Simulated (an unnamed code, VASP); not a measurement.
# Cross-check of Rb2CdSe2O6 between VASP and the unnamed code, part 2 of 2

Wanted: the spread between two codes on one cell, functional and k mesh. The cell is taken from a series of runs on this material, whose earlier steps may have relaxed, scaled, displaced or heated it; both programs get it as it stands.

VASP 6.6.1 and the unnamed code.

So far: The starting structure; VASP: G0W0 gap, PBE.

### 3. The unnamed code: G0W0 gap, PBE

Level of this step: the unnamed code beside VASP: G0W0 on Kohn-Sham DFT, plane waves, PBE (unnamed code).

Unnamed-code runs on PAW files that the input asks for by source.

The same cell, functional and mesh now go to the unnamed code, which takes its cutoff from its data sets.

File input.yaml:

```yaml
crystal:
  lattice:
    - [2.87515, 1.6599686265, 6.5561666667]
    - [-2.87515, 1.6599686265, 6.5561666667]
    - [0.0, -3.3199372529, 6.5561666667]
  atoms:
    - { symbol: Rb, position: [0.8022665693, 0.8022665693, 0.8022665693] }
    - { symbol: Rb, position: [0.1977334307, 0.1977334307, 0.1977334307] }
    - { symbol: Cd, position: [0.0, 0.0, 0.0] }
    - { symbol: Se, position: [0.6258540386, 0.6258540386, 0.6258540386] }
    - { symbol: Se, position: [0.3741459614, 0.3741459614, 0.3741459614] }
    - { symbol: O, position: [0.7448088786, 0.27651698, 0.7448088786] }
    - { symbol: O, position: [0.7448088786, 0.7448088786, 0.27651698] }
    - { symbol: O, position: [0.27651698, 0.7448088786, 0.7448088786] }
    - { symbol: O, position: [0.2551911214, 0.72348302, 0.2551911214] }
    - { symbol: O, position: [0.72348302, 0.2551911214, 0.2551911214] }
    - { symbol: O, position: [0.2551911214, 0.2551911214, 0.72348302] }
kpoints:
  mp_grid: { grid: [2, 2, 2] }
hamiltonian:
  xc: pbe
  pseudopotentials: { kind: paw, source: dft }
scf:
  occupations: { method: fixed }
gw:
  n_empty_bands: 426
  ecut_chi: 100
  qp_bands: [v3, c3]
  qp_kpoints: band_edges
  screening: { model: contour_deformation }
```

Command:

```
dft run input.yaml --threads 2 --pin off --max-ram 92160MiB --backend cuda --events-out ev --progress --plain --runs-dir out --devices 1 --max-vram 13GiB
```

Numbers of over 12 decimals in the logs are rounded to 6 here.

Output:

```text
GPUs: using 1 of 1 available (devices: 1).
Engine: dft, x86_64-unknown-linux-gnu
Pseudopotentials: kind: paw
Pseudopotential: Rb, paw, valence charge 9, recommended cutoff 390 eV (normal), Rb.paw
Pseudopotential: Cd, paw, valence charge 20, recommended cutoff 520 eV (normal), Cd.paw
Pseudopotential: Se, paw, valence charge 16, recommended cutoff 580 eV (normal), Se.paw
Pseudopotential: O, paw, valence charge 6, recommended cutoff 930 eV (normal), O.paw
Functional definition: PBE
  parameter kappa = 0.804
  parameter beta = 0.066725
  exchange = pbe_x(kappa = kappa, mu = beta*pi^2/3)
  correlation = pbe_c(beta = beta)
device memory: the entry about to start is reckoned to put 4.3 GiB on a device that reports 45.9 GiB free (of which the cap on the GPU budget leaves the run 13.0 GiB)
GPU FFT provider: cuFFT
GPU libraries: cuBLAS 13.8.2, cuFFT 12.4.0, cuSOLVER 12.3.4
Crystal: 11 atoms, lattice volume = 187.742 Å³
Basis set: ecut = 930 eV, 12117 PW (Γ)
Bands: 64, of which v1, the nominal top of the filled ones, is band 53 counted from 1 (52 counted from 0)
Symmetry: 12 space group operations
Space group: R-3m (ITA 166), of the structure as read, at distance tolerance 5.7e-5 Å
k-points: 4 of 8
Non-local potential: Rb, projectors of the file, l = 0: 3, l = 1: 3, l = 2: 2, l = 3: 2
Non-local potential: Cd, projectors of the file, l = 0: 3, l = 1: 3, l = 2: 2, l = 3: 2
Non-local potential: Se, projectors of the file, l = 0: 2, l = 1: 2, l = 2: 3, l = 3: 1
Non-local potential: O, projectors of the file, l = 0: 2, l = 1: 2, l = 2: 1
PAW form: soft (Blöchl's): semilocal exchange-correlation on the pseudo side does not see the compensation charge
PAW one-centre angular grid: Rb, 194 points (default); XC on 64 Gauss nodes
PAW one-centre angular grid: Cd, 590 points (default); XC on 64 Gauss nodes
PAW one-centre angular grid: Se, 590 points (default); XC on 64 Gauss nodes
PAW one-centre angular grid: O, 110 points (default); XC on 64 Gauss nodes
Initial density: superposition of atomic densities (chi_scale 0.1, normalization cell, long waves kept (reshape's long-wave potential 0.06 eV rms))
Initial wavefunctions: pseudopotential atomic-orbital guess
GPU buffer pool allocated for 729000 grid points (all kernels)
GPU transforms: local potential and band sums: pruned to the plane-wave sphere, on 75×75×75
Functional: x = pbe(κ = 0.804, μ = 0.219515), c = pbe(β = 0.066725)
SCF iter   1: F=—  HF=-29155.294958 eV  |F-HF|=—  |Δ(HF+E_count)|=         —  Δρ=8.74e-2  dr2=2.60e1  ethr=3.10e-3  ⟨swp⟩=7.8  Hψ=982  notcnv=0  defer=31
preconditioner: auto → Resta (q_TF=auto, 2.480 Å⁻¹)  ε∞=3.8  [insulator: Δε(μ)=2.756 eV  Ē_g=13.994 eV  n_scr=46 (ndim 8)  ℏωp=23.3 eV  f_vac=0.022  ε∞_Penn≈3.8]
SCF iter   2: F=—  HF=-29147.542967 eV  |F-HF|=—  |Δ(HF+E_count)|=    7.75e0  Δρ=3.58e-2  dr2=4.52e0  ethr=3.10e-3  ⟨swp⟩=5.0  Hψ=592  notcnv=0  defer=32
SCF iter   3: F=—  HF=-29145.994058 eV  |F-HF|=—  |Δ(HF+E_count)|=    1.55e0  Δρ=1.25e-2  dr2=4.31e-1  ethr=3.10e-3  ⟨swp⟩=4.2  Hψ=578  notcnv=0  defer=33
SCF iter   4: F=—  HF=-29145.896632 eV  |F-HF|=—  |Δ(HF+E_count)|=   9.74e-2  Δρ=7.19e-3  dr2=1.05e-1  ethr=4.06e-4  ⟨swp⟩=3.8  Hψ=509  notcnv=0  defer=32
SCF iter   5: F=—  HF=-29145.879032 eV  |F-HF|=—  |Δ(HF+E_count)|=   1.76e-2  Δρ=3.11e-3  dr2=2.06e-2  ethr=9.91e-5  ⟨swp⟩=3.2  Hψ=396  notcnv=0  defer=36
SCF iter   6: F=—  HF=-29145.877867 eV  |F-HF|=—  |Δ(HF+E_count)|=   1.17e-3  Δρ=6.73e-4  dr2=1.08e-3  ethr=1.95e-5  ⟨swp⟩=3.5  Hψ=441  notcnv=0  defer=36
SCF iter   7: F=—  HF=-29145.878412 eV  |F-HF|=—  |Δ(HF+E_count)|=   5.45e-4  Δρ=2.71e-4  dr2=1.42e-4  ethr=1.01e-6  ⟨swp⟩=2.5  Hψ=504  notcnv=0  defer=35
SCF iter   8: F=—  HF=-29145.878512 eV  |F-HF|=—  |Δ(HF+E_count)|=   1.00e-4  Δρ=7.25e-5  dr2=1.50e-5  ethr=1.34e-7  ⟨swp⟩=2.0  Hψ=446  notcnv=0  defer=35
SCF iter   9: F=—  HF=-29145.878534 eV  |F-HF|=—  |Δ(HF+E_count)|=   2.15e-5  Δρ=2.19e-5  dr2=9.93e-7  ethr=1.42e-8  ⟨swp⟩=2.2  Hψ=433  notcnv=0  defer=31
SCF iter  10: F=-29145.878535 eV  HF=-29145.878535 eV  |F-HF|=5.26e-9  |Δ(HF+E_count)|=   1.38e-6  Δρ=5.64e-6  dr2=6.16e-8  ethr=9.43e-11  ⟨swp⟩=16.5  Hψ=1802  notcnv=0
SCF 1 converged in 10 iterations: F = -29145.878535 eV  dr2 = 6.16e-8
  greatest PAW one-centre occupation: 0.999 electrons in one spin orbital (limit 2), on the Cd atom at site 2 (counted from 0), in its partial waves of l = 0
device memory: the entry about to start is reckoned to put 4.8 GiB (of the 4.9 GiB reckoned in all, the device holds 0.1 GiB already) on a device that reports 43.1 GiB free (of which the cap on the GPU budget leaves the run 12.9 GiB)
NSCF: frozen V_eff on 4 k-points
the band table was solved once the SCF had ended and its energy, with any forces and stress, was formed, with the checks that follow a solve (1147 applications of the Hamiltonian). They found nothing against the state; the energy, forces and stress were not computed again (output.eigenvalues in the input reference)
device memory: the entry about to start is reckoned to put 4.8 GiB on a device that reports 42.2 GiB free (of which the cap on the GPU budget leaves the run 13.0 GiB)
NSCF: frozen V_eff on 4 k-points
G₀W₀ screening: q 1/4
[... further progress lines ...]
device memory: the entry about to start is reckoned to put 1.6 GiB on a device that reports 37.4 GiB free (of which the cap on the GPU budget leaves the run 13.0 GiB)
NSCF: frozen V_eff on 1 k-points
device memory: the entry about to start is reckoned to put 1.6 GiB on a device that reports 37.3 GiB free (of which the cap on the GPU budget leaves the run 13.0 GiB)
NSCF: frozen V_eff on 1 k-points
device memory: the entry about to start is reckoned to put 1.7 GiB on a device that reports 37.3 GiB free (of which the cap on the GPU budget leaves the run 13.0 GiB)
NSCF: frozen V_eff on 1 k-points
SCF converged after 10 iterations
Free energy (F): -29145.878535 eV
Harris-Foulkes:  -29145.878535 eV  (|F-HF|=5.26e-9)
Internal energy: -29145.878535 eV  (E = F + TS)
E sigma→0 (E₀):  -29145.878535 eV
Fermi energy:    5.885376 eV
--- Per-component energies (eV) ---
  E_band       = -1501.409986
  E_kinetic    = 2832.315691
  E_local      = -15338.168219  (includes V_loc(G=0)·N_el)
  E_nonlocal   = 516.075668
  E_hartree    = 5554.273301
  E_xc         = -1261.309235
  E_vxc        = -1416.776488  (∫ρ·V_xc dr)
  E_paw        = -13421.084451  (= ΣΔE_a)
  E_vpaw       = 796.600971  (= ΣTr[D̂ρ^β])
  E_aug_tail   = -0.000050  (compensation charges beyond the density's cutoff)
  E_ewald      = -8027.981240
  E_smearing   = -0.000000  (= −TS)
  E_closure    = -0.000000  (closes the sum)
  Σ components = -29145.878535   (vs F -29145.878535, Δ=0.00e0)
--- Band table (eV) ---
  k-point 0: bands = [... 49 lower, 5.6161, 5.7110, 5.7110, 5.7698, 9.7826, 10.6000, 10.6000, 11.2727, ... 7 higher]
  k-point 1: bands = [... 49 lower, 5.4170, 5.5767, 5.7373, 5.8854, 10.4732, 10.6200, 11.3847, 12.1847, ... 7 higher]
  k-point 2: bands = [... 49 lower, 5.4114, 5.7100, 5.7841, 5.8522, 10.4152, 10.7763, 11.3743, 12.1372, ... 7 higher]
  k-point 3: bands = [... 49 lower, 5.6215, 5.6484, 5.7362, 5.7415, 10.0644, 10.6375, 10.6815, 10.6815, ... 7 higher]
--- G₀W₀: contour deformation, 6 samples at zero and on the imaginary axis and 1 off it, 8 q-points, 426 empty bands' worth ---
  eigenvalues of the whole cell's RPA ε∞ on this k-mesh (on a slab, of 1 + 4πα/V) = 2.6791, 3.5349, 3.5349; static W/v taken at q = 0 is 0.301343
  gw.qp_kpoints: band_edges: 4 of 4 stored k-points solved, in 1 pass; an edge of the gap read off the rows below is read off those points alone
    ik  band        ε_KS         Σx   Σc(E_QP)       V_xc       Z   E_QP_lin       E_QP  E_QP is
     0    51      5.7110   -27.8180     4.5146   -22.4729  0.7576     4.8701     4.8805  root
     0    52      5.7110   -27.8180     4.5146   -22.4729  0.7576     4.8701     4.8805  root
     0    53      5.7698   -26.4122     4.9441   -20.6239  0.7441     4.9137     4.9256  root
     0    54      9.7826    -9.8396    -4.0818   -14.9075  0.8281    10.7777    10.7687  root
     0    55     10.6000   -10.9219    -3.2908   -15.4075  0.8062    11.8095    11.7948  root
     0    56     10.6000   -10.9219    -3.2908   -15.4075  0.8062    11.8095    11.7948  root
     1    51      5.5767   -23.0858     3.4579   -18.6597  0.7687     4.5947     4.6085  root
     1    52      5.7373   -27.6737     4.5759   -22.2792  0.7558     4.9085     4.9187  root
     1    53      5.8854   -24.3169     3.6777   -19.7572  0.7649     4.9923     5.0034  root
     1    54     10.4732   -11.8793    -3.2762   -16.3100  0.8050    11.6409    11.6277  root
     1    55     10.6200   -11.3221    -3.1792   -15.7059  0.8032    11.8393    11.8246  root
     1    56     11.3847   -10.1431    -3.7949   -15.1763  0.8105    12.6410    12.6230  root
     2    51      5.7100   -23.5552     3.5080   -19.0855  0.7695     4.7349     4.7483  root
     2    52      5.7841   -27.8784     4.5749   -22.4967  0.7561     4.9674     4.9773  root
     2    53      5.8522   -23.8798     3.5438   -19.4512  0.7661     4.9564     4.9674  root
     2    54     10.4152   -11.4882    -3.3208   -15.9514  0.8069    11.5705    11.5576  root
     2    55     10.7763   -11.6241    -3.2210   -16.0914  0.8000    12.0390    12.0226  root
     2    56     11.3743   -11.0434    -3.7279   -16.0856  0.8065    12.7088    12.6885  root
     3    51      5.6484   -26.2103     4.9511   -20.3883  0.7434     4.7645     4.7776  root
     3    52      5.7362   -26.3408     4.9463   -20.5423  0.7439     4.8717     4.8840  root
     3    53      5.7415   -23.7025     3.4059   -19.3866  0.7696     4.8199     4.8315  root
     3    54     10.0644   -10.7315    -4.1851   -16.0667  0.8213    11.2278    11.2146  root
     3    55     10.6375   -10.2234    -3.8185   -15.1935  0.8223    11.8025    11.7892  root
     3    56     10.6815   -10.9204    -3.3736   -15.5105  0.8048    11.9136    11.8980  root
```

It took 16 s on 1 × NVIDIA H100 80GB HBM3 (shared by up to 6 runs) with 2 threads of AMD EPYC 7R13 (Zen 3), shared host; peak memory 2.1 GiB.

The column dr2 measures how far the density is from self-consistency, as an energy; F and HF (Harris–Foulkes) agree once it is small.

### 4. Differences

Known differences besides the potentials themselves: fixed occupations in the unnamed code, narrow Gaussian smearing in VASP; the data sets hold 106 valence electrons in the unnamed code (on PAW files that the input asks for by source) and 86 in VASP; the cutoff is 930 eV in the unnamed code and 440 eV in VASP; VASP leaves aspherical gradient terms in its spheres out (LASPH is not set), the unnamed code keeps them; the unnamed code integrates over frequency by contour deformation, VASP on a grid of NOMEGA points; the unnamed code's G0W0 levels solve the quasiparticle equation, VASP's are linearised. Total energies have different zeros and are not compared.

Both answers:

```tsv
quantity	unnamed code	VASP	difference
G0W0 gap on the mesh (eV)	5.77	5.93	-0.16
Kohn-Sham gap under it (eV)	3.90	3.87	+0.03
```

### 5. Summary of results

| Property | Result |
| --- | --- |
| difference in G0W0 gap on the mesh (G0W0 gap, PBE) | -0.16 eV |

In words: The difference in G0W0 gap on the mesh is -0.16 eV (G0W0 gap, PBE). The data sets hold unlike numbers of valence electrons (106 in the unnamed code and 86 in VASP), so part of the differences comes from the potentials. Part of the difference in the G0W0 gap can come from VASP's linearised levels. How closely two codes agree says nothing of how well the functional describes the real material.

### A fault in the set-up: too few frequencies

The main run discussed here is from an earlier part, so its input isn't shown above.

The frequency grid of VASP's G0W0 run drew no warning, which doesn't mean that it is fine enough. The input set NOMEGA = 64 and nothing else about the grid, which reaches 235 eV with a spacing of 1.60 eV near 10 eV. Unless CSHIFT is set, fewer frequencies also mean a wider broadening of the response, and a wide broadening shifts the quasiparticle levels.

The rerun takes more frequencies, sets the end of the grid's dense part (OMEGAMAX), and fixes CSHIFT so that grid and broadening can be tested one at a time. After a fresh ground state and empty bands, the GW step runs with these changes:

```diff
-NBANDS = 469
+NBANDS = 475
-NOMEGA = 64
+NOMEGA = 384
+MAXMEM = 1400
+OMEGAMAX = 30
+CSHIFT = 0.2
```

MAXMEM only caps each rank's memory. NBANDS is rounded up to a multiple of the ranks. Started by `mpirun -np 25 vasp_std`, it gives these band edges in OUTCAR:

```text
 k-point   2 :       0.5000    0.0000    0.0000
  band No.  KS-energies  QP-energies   sigma(KS)   V_xc(KS)     V^pw_x(r,r')   Z            occupation Imag(sigma)
    ...
     43       1.4610       0.6212     -19.0886     -17.9889     -22.5193       0.7637       2.0000       0.0379
    ...
 k-point   1 :       0.0000    0.0000    0.0000
  band No.  KS-energies  QP-energies   sigma(KS)   V_xc(KS)     V^pw_x(r,r')   Z            occupation Imag(sigma)
    ...
     44       5.3293       6.3393     -11.6365     -12.8613      -7.7756       0.8246       0.0000      -0.0326
```

One finer run alone wouldn't show convergence, so it is part of a series:

| run | NOMEGA | OMEGAMAX (eV) | CSHIFT (eV) | spacing near 10 eV (eV) | gap (eV) |
| --- | --- | --- | --- | --- | --- |
| first run | 64 | default | default | 1.60 | 5.926 |
| the same again | 64 | default | default | 1.60 | 5.925 |
| test | 192 | 30 | 0.4 | 0.30 | 5.728 |
| test | 192 | 30 | 0.2 | 0.30 | 5.724 |
| rerun | 384 | 30 | 0.2 | 0.15 | 5.718 |

Doubling the grid from 192 to 384 points moves the gap by 6 meV. Halving the broadening from 0.4 to 0.2 eV moves it by 4 meV. So the frequency integration is now good to about 0.02 eV. The first run was on 1 × NVIDIA H100 80GB HBM3 (shared with other runs) with 1 MPI rank × 3 threads of AMD EPYC 7R13 (Zen 3), shared host. The new runs used another build of VASP 6.6.1, on 25 MPI ranks of AMD EPYC (Zen 3) in a virtual machine, shared host.

The quasiparticle gap on this mesh is 5.72 eV, not 5.93 eV: the first grid put it 0.21 eV (4 %) too high. The GW correction to the starting gap is +1.85 eV in place of +2.06 eV. Any other number that rests on VASP's first quasiparticle levels is still that of the coarse grid. The reruns keep the bands, response cutoff and k mesh of the first, so they say nothing about convergence in those.

Beside the unnamed code, whose run is unchanged:

| quantity (eV) | unnamed code | VASP, first | VASP, rerun | difference, first | difference, rerun |
| --- | --- | --- | --- | --- | --- |
| G0W0 gap | 5.77 | 5.93 | 5.72 | -0.16 | +0.05 |

The two programs' G0W0 gaps were 0.16 eV apart, and now are 0.05 eV apart. Most of the first difference came from VASP's frequency grid.

[Lines on the potential files, build, host, timing and source positions are cut from VASP's logs without a mark.]

[Logs are printed without paths, hosts, clocks, repeated set-up lines and the standing remarks that a program may print on its own settings, such as how far it seeks lower states.]

[Hosts, paths, dates, database ids (printed as entryN), source tags and the programs' standing remarks are cut or masked in the printed files.]
